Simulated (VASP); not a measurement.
Set up this calculation in VASP 6.6.1, as the native input.

```yaml
Task: relaxation of cell and atoms
Functional: PBE
Potentials_or_basis: VASP PAW PBE potentials, release 64 (Ir, Pt)
Cutoff: 600 eV
k_mesh: 12 × 12 × 4
Occupations: gaussian, width 0.1 eV
Spin: no spin polarisation
Dipole_correction: no
Further_INCAR_settings: ALGO = Fast; EDIFF = 1e-06; IBRION = 2; EDIFFG = -0.001; NSW = 80; ISIF = 3
```

The structure of Ir4Pt lies in POSCAR:

```
Ir4Pt
1.0
    2.7564803803      0.0000000000      0.0000000000
   -1.3782401902      2.3871820344      0.0000000000
    0.0000000000      0.0000000000     11.2040382835
Ir Pt
4 1
Direct
    0.3333333333      0.6666666667      0.7957608333
    0.3333333333      0.6666666667      0.3997966258
    0.6666666667      0.3333333333      0.2042391667
    0.6666666667      0.3333333333      0.6002033742
    0.0000000000      0.0000000000      0.0000000000
```

The input as run:

INCAR

```
SYSTEM = Ir4Pt
ALGO = Fast
EDIFF = 1E-6
EDIFFG = -0.001
ENCUT = 600
GGA = PE
IBRION = 2
ISIF = 3
ISMEAR = 0
LASPH = .True.
LCHARG = .False.
LREAL = .False.
LWAVE = .False.
NELM = 100
NSW = 80
PREC = Accurate
SIGMA = 0.1
```

KPOINTS

```
k-points
0
Gamma
  12 12 4
  0 0 0
```

Potentials or basis: VASP PAW PBE potentials, release 64 (Ir, Pt).

Command:

```bash
$ cat potpaw_PBE.64/Ir/POTCAR potpaw_PBE.64/Pt/POTCAR > POTCAR
$ mpirun -np 1 vasp_std > vasp.out
```

It gave:

```json
{"Relaxed volume": "14.76 Å³/atom", "Relaxed cell": "a = 2.757 Å, b = 2.757 Å, c = 11.209 Å, α = 90.00°, β = 90.00°, γ = 120.00°", "Space group after relaxing (to 0.05 Å)": "P-3m1 (No. 164)", "Energy gained by relaxing": "0.0 meV/atom", "Ionic steps": "29", "Pressure after relaxing": "0.0 GPa"}
```

It took 25 min on 1 thread of Intel(R) Xeon(R) Platinum 8259CL CPU @ 2.50GHz (Skylake/Cascade Lake), on a shared host, peak memory 0.35 GiB.

A second look at the settings:

The output of the VASP run above holds a warning:

```
Your highest band is occupied at some k-points! Unless you are
performing a calculation for an insulator or semiconductor, without
unoccupied bands, you have included TOO FEW BANDS!! Please increase
the parameter NBANDS in file INCAR to ensure that the highest band
is unoccupied at all k-points. It is always recommended to include
a few unoccupied bands to accelerate the convergence of
molecular-dynamics runs (even for insulators or semiconductors),
since the presence of unoccupied bands improves wavefunction
prediction and helps to suppress 'band-crossings'.
```

With 27 bands the highest one wasn't always empty. A run without an empty band can't tell whether further states should be occupied, and if they should, its results are off.

The run was repeated with this line in the INCAR, and nothing else changed:

```
NBANDS = 38
```

The warning no longer appears.

|  | first run | second run |
| --- | --- | --- |
| relaxed volume per atom (Å³) | 14.76 | 14.76 |
| relaxed length of the first cell vector (Å) | 2.757 | 2.757 |
| relaxed length of the third cell vector (Å) | 11.209 | 11.208 |

Here the values hardly move, which could only be known by checking.

Both runs used VASP 6.6.1, the later one in a build with local bug fixes. The second took 20 min on one core of an Intel Xeon Platinum 8259CL, on a shared host.
